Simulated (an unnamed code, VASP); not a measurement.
# PtS2 in two plane-wave programs, part 2 of 2

Aim: how closely do two programs agree when they are given the same cell, functional and k mesh? The cell is taken from a series of runs on this material, whose earlier steps may have relaxed, scaled, displaced or heated it; both programs get it as it stands.

VASP 6.6.1 and the unnamed code.

So far: The starting structure; the unnamed code: zone-centre phonons, PBE, pair 1; VASP: zone-centre phonons, PBE, pair 1.

## (3) VASP: zone-centre phonons, PBE, pair 1 (continued)

Level of this step: PBE; plane waves and PAW (Pt, S) (VASP).

Numbers of over 12 decimals in the logs are rounded to 6 here.

OUTCAR, selected parts (step 3):

```text
ion  position               nearest neighbor table
   1  0.333  0.667  0.333-   3 2.45   2 2.45   3 2.45   2 2.45   3 2.45   2 2.45
   2  0.667  0.333  0.378-   1 2.45   1 2.45   1 2.45   3 2.69
   3  0.667  0.333  0.289-   1 2.45   1 2.45   1 2.45   2 2.69

  LATTYP: Found a hexagonal cell.
 ALAT       =     3.5549436484
 C/A-ratio  =     8.4389523343

 Subroutine GETGRP returns: Found 12 space group operations
 (whereof  6 operations were pure point group operations)

The static configuration has the point symmetry C_3v.
 The point group associated with its full space group is D_3h.

 Found     27 irreducible k-points:

   k-points           NKPTS =     27   k-points in BZ     NKDIM =     27   number of bands    NBANDS=     17

   dimension x,y,z NGX =    28 NGY =   28 NGZ =  224
   dimension x,y,z NGXF=    56 NGYF=   56 NGZF=  448

   ENCUT  =  500.0 eV  36.75 Ry    6.06 a.u.   6.48  6.48 54.70*2*pi/ulx,y,z

   NELECT =      22.0000    total number of electrons

 k-points in reciprocal lattice and weights: Automatic mesh
   0.00000000  0.00000000  0.00000000       0.004
   0.06666667  0.00000000  0.00000000       0.027
   0.13333333  0.00000000  0.00000000       0.027
   0.20000000 -0.00000000  0.00000000       0.027
   0.26666667  0.00000000  0.00000000       0.027
   0.33333333  0.00000000  0.00000000       0.027
   0.40000000 -0.00000000  0.00000000       0.027
   0.46666667 -0.00000000  0.00000000       0.027
   0.06666667  0.06666667  0.00000000       0.027
[...]
0.33333333  0.26666667  0.00000000       0.053
   0.33333333  0.33333333  0.00000000       0.009

 dipolmoment           0.000000      0.000000      0.000000 electrons x Angstroem

 average (electrostatic) potential at core
       1 -77.8427       2 -95.7688       3 -95.7688

  Total       -0.8993377     -0.8993377     -0.1479189      0.0000000     -0.0000000      0.0000000
  in kB       -4.3884994     -4.3884994     -0.7218003      0.0000000     -0.0000000      0.0000000
  external PRESSURE =      -3.1662663 kB  Pullay stress =       0.0000000 kB

  energy-cutoff  :      500.00
  volume of cell :      328.34
      direct lattice vectors                 reciprocal lattice vectors
     3.554943648  0.000000000  0.000000000     0.281298411  0.162407713  0.000000000
    -1.777471824  3.078671508  0.000000000     0.000000000  0.324815427  0.000000000
     0.000000000  0.000000000 30.000000000     0.000000000  0.000000000  0.033333333

 POSITION                                       TOTAL-FORCE (eV/Angst)
 -----------------------------------------------------------------------------------
     -0.00000      2.05245     10.00000         0.000000     -0.000000     -0.000000
      1.77747      1.02622     11.34473        -0.000000      0.000000     -0.044801
      1.77747      1.02622      8.65527        -0.000000      0.000000      0.044801
 -----------------------------------------------------------------------------------
    total drift:                                0.000000     -0.000000      0.000052

 Eigenvectors and eigenvalues of the dynamical matrix
 ----------------------------------------------------

   1 f  =    8.798806 THz    55.284531 2PiTHz  293.496588 cm-1    36.388923 meV
             X         Y         Z           dx          dy          dz
     -0.000000  2.052448 10.000000     0.000000    0.000000    0.000000
      1.777472  1.026224 11.344726    -0.000000   -0.000000   -0.707107
      1.777472  1.026224  8.655274     0.000000    0.000000    0.707107

   2 f  =    3.844281 THz    24.154332 2PiTHz  128.231421 cm-1    15.898663 meV
             X         Y         Z           dx          dy          dz
     -0.000000  2.052448 10.000000     0.000000   -0.000000    0.000000
      1.777472  1.026224 11.344726    -0.707107   -0.000001   -0.000000
      1.777472  1.026224  8.655274     0.707107    0.000001   -0.000000

   3 f  =    3.844281 THz    24.154332 2PiTHz  128.231421 cm-1    15.898663 meV
             X         Y         Z           dx          dy          dz
     -0.000000  2.052448 10.000000     0.000000    0.000000   -0.000000
      1.777472  1.026224 11.344726    -0.000001    0.707107    0.000000
      1.777472  1.026224  8.655274     0.000001   -0.707107    0.000000

   4 f  =    3.765854 THz    23.661561 2PiTHz  125.615381 cm-1    15.574315 meV
             X         Y         Z           dx          dy          dz
     -0.000000  2.052448 10.000000    -0.000000   -0.000000   -0.187994
      1.777472  1.026224 11.344726    -0.000000   -0.000000    0.694499
      1.777472  1.026224  8.655274     0.000000    0.000000    0.694499

   5 f  =    0.001604 THz     0.010079 2PiTHz    0.053510 cm-1     0.006634 meV
             X         Y         Z           dx          dy          dz
     -0.000000  2.052448 10.000000    -0.866687    0.042491   -0.000000
      1.777472  1.026224 11.344726    -0.351038    0.017210   -0.000000
      1.777472  1.026224  8.655274    -0.351038    0.017210   -0.000000

   6 f  =    0.001604 THz     0.010079 2PiTHz    0.053510 cm-1     0.006634 meV
             X         Y         Z           dx          dy          dz
     -0.000000  2.052448 10.000000    -0.042491   -0.866687    0.000000
      1.777472  1.026224 11.344726    -0.017210   -0.351038   -0.000000
      1.777472  1.026224  8.655274    -0.017210   -0.351038   -0.000000

   7 f/i=    1.296152 THz     8.143962 2PiTHz   43.234973 cm-1     5.360451 meV
             X         Y         Z           dx          dy          dz
     -0.000000  2.052448 10.000000     0.000000   -0.000000   -0.982170
      1.777472  1.026224 11.344726     0.000000    0.000000   -0.132932
      1.777472  1.026224  8.655274     0.000000   -0.000000   -0.132932

   8 f/i=    3.807206 THz    23.921378 2PiTHz  126.994709 cm-1    15.745330 meV
             X         Y         Z           dx          dy          dz
     -0.000000  2.052448 10.000000    -0.000000    0.497039    0.000000
      1.777472  1.026224 11.344726     0.000000   -0.613576    0.000000
      1.777472  1.026224  8.655274     0.000000   -0.613576   -0.000000

   9 f/i=    3.807206 THz    23.921378 2PiTHz  126.994709 cm-1    15.745330 meV
             X         Y         Z           dx          dy          dz
     -0.000000  2.052448 10.000000     0.497039    0.000000    0.000000
      1.777472  1.026224 11.344726    -0.613576   -0.000000   -0.000000
      1.777472  1.026224  8.655274    -0.613576   -0.000000    0.000000

 ELASTIC MODULI CONTR FROM IONIC RELAXATION (kBar)
 Direction    XX          YY          ZZ          XY          YZ          ZX
 --------------------------------------------------------------------------------
 XX        -144.4966   -144.4966   -163.5960      0.0000      0.0000     -0.0000
 YY        -144.4966   -144.4966   -163.5960      0.0000      0.0000     -0.0000
 ZZ        -163.5960   -163.5960   -185.2200      0.0000      0.0000     -0.0000
 XY           0.0000      0.0000      0.0000     -0.0000      0.0000     -0.0000
 YZ           0.0000      0.0000      0.0000      0.0000    -34.8929     -0.0000
 ZX          -0.0000     -0.0000     -0.0000     -0.0000     -0.0000    -28.2280
 --------------------------------------------------------------------------------

 vacuum level on the upper side and lower side of the slab         2.029         2.029
```

Energies printed during the response cycles are not total energies of the cell.

## (4) Differences

Known differences besides the potentials themselves: the unnamed code cuts the interaction across the vacuum, VASP repeats the sheet with a dipole correction (LDIPOL); the data sets hold 30 valence electrons in the unnamed code (on its PAW soft_1 files) and 22 in VASP; the cutoff is 420 eV in the unnamed code and 500 eV in VASP. Total energies have different zeros and are not compared.

Compared:

| quantity | unnamed code | VASP | difference |
| --- | --- | --- | --- |
| frequency 6 of the sorted lists (cm⁻¹) | 74.6 | 125.6 | -51.0 |

That frequency is where the two lists differ most. Here are all the zone-centre modes by rising frequency (cm⁻¹; imaginary ones negative). Three are rigid translations and should lie at zero:

| program | modes |
| --- | --- |
| unnamed code | -122.6, -122.6, 0.0, 0.0, 0.0, 74.6, 124.2, 124.2, 294.9 |
| VASP | -127.0, -127.0, -43.2, 0.1, 0.1, 125.6, 128.2, 128.2, 293.5 |

Not compared: the zone-centre modes one by one (VASP has an acoustic mode far from zero). Where the cell holds vacuum, a pressure given here is an average over it and none of the material.

## (5) the unnamed code: zone-centre phonons, PBE, pair 2

Second derivatives magnify differences that forces hide, and they need a tight electronic threshold.

The cell is taken from a series of runs on this material, whose earlier steps may have relaxed, scaled, displaced or heated it; both programs get it as it stands.

Contents of input.yaml:

```yaml
crystal:
  lattice:
    - [3.6246484258, 0.0, 0.0]
    - [-1.8123242129, 3.0183054005, 0.0]
    - [0.0, 0.0, 30.0]
  atoms:
    - { symbol: Pt, position: [0.3130042908, 0.6260085817, 0.3333333333] }
    - { symbol: S, position: [0.676831188, 0.3536623759, 0.3781128796] }
    - { symbol: S, position: [0.676831188, 0.3536623759, 0.288553787] }
  periodic: [true, true, false]
kpoints:
  mp_grid: { grid: [15, 15, 1] }
hamiltonian:
  xc: pbe
  pseudopotentials: { kind: paw, paw: { folder: soft_1 } }
scf:
  occupations: { method: methfessel_paxton, width: 0.2 }
output:
  eigenvalues: true
phonons:
  method: dfpt
```

Command:

```console
$ dft run input.yaml --threads 4 --pin off --max-ram 16384MiB --backend cpu --events-out ev --progress --plain --runs-dir out
```

The program printed:

```text
zone centre: on kpoints.mp_grid the ground state, and the responses unless they are solved on pairs of k-points, stand on 64 of the mesh's 225 k-points, reduced under 2 symmetry operations, with k and −k counted as one. Each operation leaves every solved displacement unchanged or reverses it
[...]
Crystal: 3 atoms, lattice volume = 328.209 Å³
[...]
k-point 2: bands = [... 11 lower, -7.5036, -6.2989, -5.5936, -5.2655, -4.8196, -4.0495, -1.3477, -0.1847]
  k-point 63: bands = [... 11 lower, -8.7828, -7.7933, -7.3942, -5.8422, -4.9924, -3.5619, -0.2089, 1.4078]
[...]
ASR residual: 5.316e-5 → 0.000e0 eV/Å²; symmetrization residual: 6.165e-6 eV/Å²
  ASR residual per site (eV/Å²): 5.32e-5 1.67e-5 1.67e-5
  Γ frequencies (cm⁻¹): -121.49 0.00 0.00 0.00 132.78 151.11 163.72 180.62 298.45
[...]
[key lines of the parts left out:]
SCF converged after 12 iterations
Free energy (F): -14328.150120 eV
Fermi energy:    -5.228439 eV
```

Wall time 1.9 min (4 threads of Arm Neoverse V1, shared host); peak memory 1.7 GiB.

## (6) VASP: zone-centre phonons, PBE, pair 2

The same cell, functional, mesh and smearing now go to VASP, with its own data sets.

Contents of INCAR:

```
SYSTEM = PtS2
PREC = Accurate
ENCUT = 500
EDIFF = 1E-08
NELM = 120
ISMEAR = 1
SIGMA = 0.2
LREAL = .FALSE.
ALGO = Normal
GGA = PE
NBANDS = 17
LASPH = .TRUE.
LORBIT = 11
LWAVE = .FALSE.
LCHARG = .FALSE.
ISIF = 2
LDIPOL = .TRUE.
IDIPOL = 3
DIPOL = 0.5 0.5 0.333
LVHAR = .TRUE.
IBRION = 8
GGA_COMPAT = .FALSE.
NELMDL = -8
KPAR = 2
```

Contents of POSCAR:

```
PtS2
1.0
    3.6246484258      0.0000000000      0.0000000000
   -1.8123242129      3.0183054005      0.0000000000
    0.0000000000      0.0000000000     30.0000000000
Pt S
1 2
Direct
    0.3130042908      0.6260085817      0.3333333333
    0.6768311880      0.3536623759      0.3781128796
    0.6768311880      0.3536623759      0.2885537870
```

Contents of KPOINTS:

```
Automatic mesh
0
Gamma
15 15 1
0 0 0
```

The projector-augmented-wave data sets are Pt and S (PBE family, release 64).

Command:

```console
$ mpirun -np 2 vasp_std
```

The program printed:

```text
[... set-up lines as in an earlier step ...]
 entering main loop
       N       E                     dE             d eps       ncg     rms          rms(c)
DAV:   1     0.173833605001E+03    0.17383E+03   -0.67970E+03  2176   0.881E+02
DAV:   2     0.577871688086E+01   -0.16805E+03   -0.15938E+03  3678   0.162E+02
DAV:   3    -0.142933206645E+02   -0.20072E+02   -0.19796E+02  2761   0.708E+01
DAV:   4    -0.147020735451E+02   -0.40875E+00   -0.40318E+00  2935   0.119E+01
[...]
DAV:  29    -0.136620784485E+02   -0.35694E-07    0.65971E-12  2257   0.380E-05    0.107E-05
DAV:  30    -0.136620784619E+02   -0.13349E-07    0.18242E-10  2043   0.223E-05    0.114E-05
DAV:  31    -0.136620784671E+02   -0.51859E-08    0.22073E-10  2161   0.164E-05
   1 F= -.13662078E+02 E0= -.13661514E+02  d E =-.169368E-02
 Linear response reoptimize wavefunctions to high precision
DAV:   1    -0.136620784689E+02   -0.18119E-08    0.24918E-10  2096   0.778E-06
DAV:   2    -0.136620784688E+02    0.50932E-10    0.24968E-10  2327   0.203E-06
 Linear response DOF=           6
 Linear response progress:
[...]
RMM:  12    -0.964170576251E-01    0.22221E-07    0.23266E-08  4012   0.103E-04    0.276E-05
RMM:  13    -0.964170717919E-01   -0.14167E-07    0.19826E-08  4119   0.160E-04    0.130E-05
RMM:  14    -0.964170695077E-01    0.22842E-08   -0.71023E-08  4174   0.564E-05    0.682E-06
 first order change of Fermi-energy  -0.57715E+00
 force on displaced ion       2 direction 2 :   0.000  -1.203   1.619
 Linear response progress:
  Degree of freedom:   6/  6
       N       E                     dE             d eps       ncg     rms          rms(c)
RMM:   1    -0.143082101429E+00   -0.14308E+00    0.42871E-02  5765   0.205E+00
RMM:   2    -0.137770645236E+00    0.53115E-02   -0.53682E-03  3785   0.486E-01    0.445E-01
RMM:   3    -0.151946614812E+00   -0.14176E-01   -0.33464E-02  4198   0.645E-01    0.816E-01
RMM:   4    -0.132329869717E+00    0.19617E-01   -0.10279E-02  3954   0.406E-01    0.153E-01
[...]
RMM:  25    -0.132647296118E+00   -0.25642E-07   -0.11055E-08  3753   0.179E-05    0.254E-07
RMM:  26    -0.132647311741E+00   -0.15623E-07   -0.66578E-10  3857   0.178E-05    0.171E-07
RMM:  27    -0.132647316006E+00   -0.42645E-08    0.14027E-09  3652   0.176E-05    0.463E-08
 first order change of Fermi-energy  -0.10077E+01
 force on displaced ion       2 direction 3 :  -0.000   1.479  -6.341
 Linear response finished
```

Parts of OUTCAR (step 6):

```text
  Total       -0.8783862     -0.3689784     -0.1523174      0.0000000      0.0000000      0.0000000
  in kB       -4.2879112     -1.8011968     -0.7435496      0.0000000      0.0000000      0.0000000
  external PRESSURE =      -2.2775525 kB  Pullay stress =       0.0000000 kB

 POSITION                                       TOTAL-FORCE (eV/Angst)
 -----------------------------------------------------------------------------------
     -0.00000      1.88949     10.00000        -0.000000     -0.012904      0.000000
      1.81232      1.06746     11.34339         0.000000      0.006452     -0.046572
      1.81232      1.06746      8.65661         0.000000      0.006452      0.046572
 -----------------------------------------------------------------------------------
    total drift:                               -0.000000     -0.000104      0.000048

[... 2 further parts left out ...]
```

## (7) Side by side

What differs besides the data sets and the points named for the pairs above, as far as they apply: the data sets hold 30 valence electrons in the unnamed code (on its PAW soft_1 files) and 22 in VASP. Total energies have different zeros and are not compared.

The two programs side by side:

| quantity | unnamed code | VASP | difference |
| --- | --- | --- | --- |
| frequency 4 of the sorted lists (cm⁻¹) | 0.0 | 30.8 | -30.8 |

That frequency is where the two lists differ most. Here are all the zone-centre modes by rising frequency (cm⁻¹; imaginary ones negative). Three are rigid translations and should lie at zero:

| program | modes |
| --- | --- |
| unnamed code | -121.5, 0.0, 0.0, 0.0, 132.8, 151.1, 163.7, 180.6, 298.4 |
| VASP | -106.5, -0.2, -0.2, 30.8, 132.1, 150.4, 167.9, 194.0, 297.0 |

Not compared: the zone-centre modes one by one (VASP has an acoustic mode far from zero). Where the cell holds vacuum, a pressure given here is an average over it and none of the material.

## (8) Results

| Quantity | Value |
| --- | --- |
| difference in frequency 6 of the sorted lists (zone-centre phonons, PBE, pair 1) | -51 cm⁻¹ |
| difference in frequency 4 of the sorted lists (zone-centre phonons, PBE, pair 2) | -31 cm⁻¹ |

In words: The difference in frequency 6 of the sorted lists is -51 cm⁻¹ (zone-centre phonons, PBE, pair 1). The data sets hold unlike numbers of valence electrons (30 in the unnamed code and 22 in VASP), so part of the differences may come from the potentials. What causes the difference of the zone-centre phonons, PBE, pair 1 pair stays open here. What causes the difference of the zone-centre phonons, PBE, pair 2 pair stays open here. Such differences can come from data sets, numerical settings and the points named under the comparisons, not from the functional's error against experiment.

## Going back: the dipole correction in a response run

The input of VASP's phonon run in step 6 combines linear response (IBRION = 8) with the dipole correction (LDIPOL). VASP doesn't warn of that, but in this version the combination can spoil the modes that move atoms along the normal. The modes show it: a free slab can be moved in any direction at no cost, so three of them must be zero, yet only two lie within 10 cm⁻¹ of zero.

The rerun leaves the dipole correction out. Changes to INCAR:

```diff
-LDIPOL = .TRUE.
-IDIPOL = 3
-DIPOL = 0.5 0.5 0.333
-LVHAR = .TRUE.
-KPAR = 2
+KPAR = 8
```

KPAR shares the k points among the ranks. The runs side by side:

| run | LDIPOL |
| --- | --- |
| first run | on |
| rerun | off |
| finite displacements | on |

The modes in cm⁻¹, with imaginary ones negative and each column sorted, so that a row need not be the same vibration throughout:

| no. | first run | rerun | finite displacements | unnamed code, unchanged |
| --- | --- | --- | --- | --- |
| 1 | -106.5 | -116.8 | -121.4 | -121.5 |
| 2 | -0.2 | -0.2 | -0.2 | 0.0 |
| 3 | -0.2 | -0.2 | 0.0 | 0.0 |
| 4 | 30.8 | 0.0 | 0.2 | 0.0 |
| 5 | 132.1 | 132.1 | 132.1 | 132.8 |
| 6 | 150.4 | 150.4 | 150.6 | 151.1 |
| 7 | 167.9 | 167.9 | 163.7 | 163.7 |
| 8 | 194.0 | 181.8 | 180.6 | 180.6 |
| 9 | 297.0 | 296.7 | 296.6 | 298.4 |

Finite displacements (IBRION = 6) are an independent check, and do work with the dipole correction. Row by row, the rerun and that check differ by at most 4.7 cm⁻¹. The first run was on 2 MPI ranks of Intel Xeon 6975P-C (Granite Rapids), shared host. The new runs used another build of VASP 6.6.1, on 8 MPI ranks of AMD EPYC (Zen 5) in a virtual machine, shared host.

Other runs of this study shared this setting, and were rerun too (modes are numbered from the lowest):

| run | quantity | first | rerun |
| --- | --- | --- | --- |
| PBE phonon run, first cell vector 3.555 Å | mode 3 (cm⁻¹) | -43.2 | 0.0 |
|  | mode 6 (cm⁻¹) | 125.6 | 78.6 |

Row by row, the first run and the rerun differ most at no. 1 (-106.5 against -116.8 cm⁻¹), no. 4 (30.8 against 0.0 cm⁻¹) and no. 8 (194.0 against 181.8 cm⁻¹). Row by row, the rerun and the unnamed code differ by at most 4.8 cm⁻¹. These values supersede the first ones. Other numbers and conclusions above still rest on the first settings, and may be off too.

[Lines on the potential files, build, host, timing and source positions are cut from VASP's logs without a mark.]

[Logs are printed without paths, hosts, clocks, repeated set-up lines and the standing remarks that a program may print on its own settings, such as how far it seeks lower states.]

[Hosts, paths, dates, database ids (printed as entryN), source tags and the programs' standing remarks are cut or masked in the printed files.]

[VASP runs that did not converge can be left out without a line of their own.]
